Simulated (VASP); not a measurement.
The system is SrMg.

```
Sr Mg
1.0
     3.90000    0.00000    0.00000
     0.00000    3.90000    0.00000
     0.00000    0.00000    3.90000
Sr Mg
1 1
Direct
  0.50000 0.50000 0.50000
  0.00000 0.00000 0.00000
```

| Item | Value |
| --- | --- |
| Program | VASP 6.6.1 |
| Task | relaxation of cell and atoms |
| Functional | LDA |
| Potentials or basis | VASP PAW LDA potentials, release 64 (Sr_sv, Mg_sv) |
| Cutoff | 600 eV |
| k mesh | 10 × 10 × 10 |
| Occupations | fermi-dirac, width 0.1 eV |
| Spin | no spin polarisation |

At the start: pressure 3.4 GPa; volume 29.66 Å³/atom.

Task: How do energy, volume and symmetry change on relaxing?

Result: Over 4 steps the energy falls by 36.5 meV/atom and the volume is 33.34 Å³/atom (+12.4 %); space group Pm-3m (No. 221, to 0.1 Å) before and after.

Step by step:
```
step  energy change (eV)  largest force (eV/Å)  pressure (GPa)  volume (Å³)
   1              0.0000                0.0000            3.41        59.32
   2             -0.0691                0.0000            0.71        64.90
   3             -0.0729                0.0000           -0.07        66.87
   4             -0.0730                0.0000            0.00        66.69
```

Final structure:
```cif
data_structure
_symmetry_space_group_name_H-M 'P 1'
_symmetry_Int_Tables_number 1
_cell_length_a 4.0552
_cell_length_b 4.0552
_cell_length_c 4.0552
_cell_angle_alpha 90.000
_cell_angle_beta 90.000
_cell_angle_gamma 90.000
_cell_volume 66.69
loop_
_atom_site_label
_atom_site_type_symbol
_atom_site_fract_x
_atom_site_fract_y
_atom_site_fract_z
_atom_site_occupancy
Sr1 Sr 0.50000 0.50000 0.50000 1
Mg1 Mg 0.00000 0.00000 0.00000 1
```

Caveat: the cutoff is under 1.25 times the usual one of these potentials, so pressure, stress and relaxed cells hold a basis-set (Pulay) error.

Refining the calculation:

A setting needs another look in the VASP run above. ENCUT = 600 eV leaves little margin over the default cutoff (ENMAX) of the Mg_sv potential. An incomplete basis shows most in the stress, where it acts as a false pressure (Pulay stress), and so also in a relaxed cell. The usual choice for stresses is about 1.3 times the largest ENMAX.

So the calculation was run again with this line in the INCAR, all else as before:

```
ENCUT = 650
```

|  | first run | second run |
| --- | --- | --- |
| relaxed volume per atom (Å³) | 33.34 | 33.40 |
| relaxed length of the first cell vector (Å) | 4.055 | 4.057 |

Here the values hardly move, which could only be known by checking.

Both runs used VASP 6.6.1, the later one in a build with local bug fixes that don't change this comparison. The second took 78 s on one core of an Intel Xeon 6975P-C, on a shared host.

The run was launched with:

```sh
cat potpaw_LDA.64/Sr_sv/POTCAR potpaw_LDA.64/Mg_sv/POTCAR > POTCAR
mpirun -np 1 vasp_std > vasp.out
```
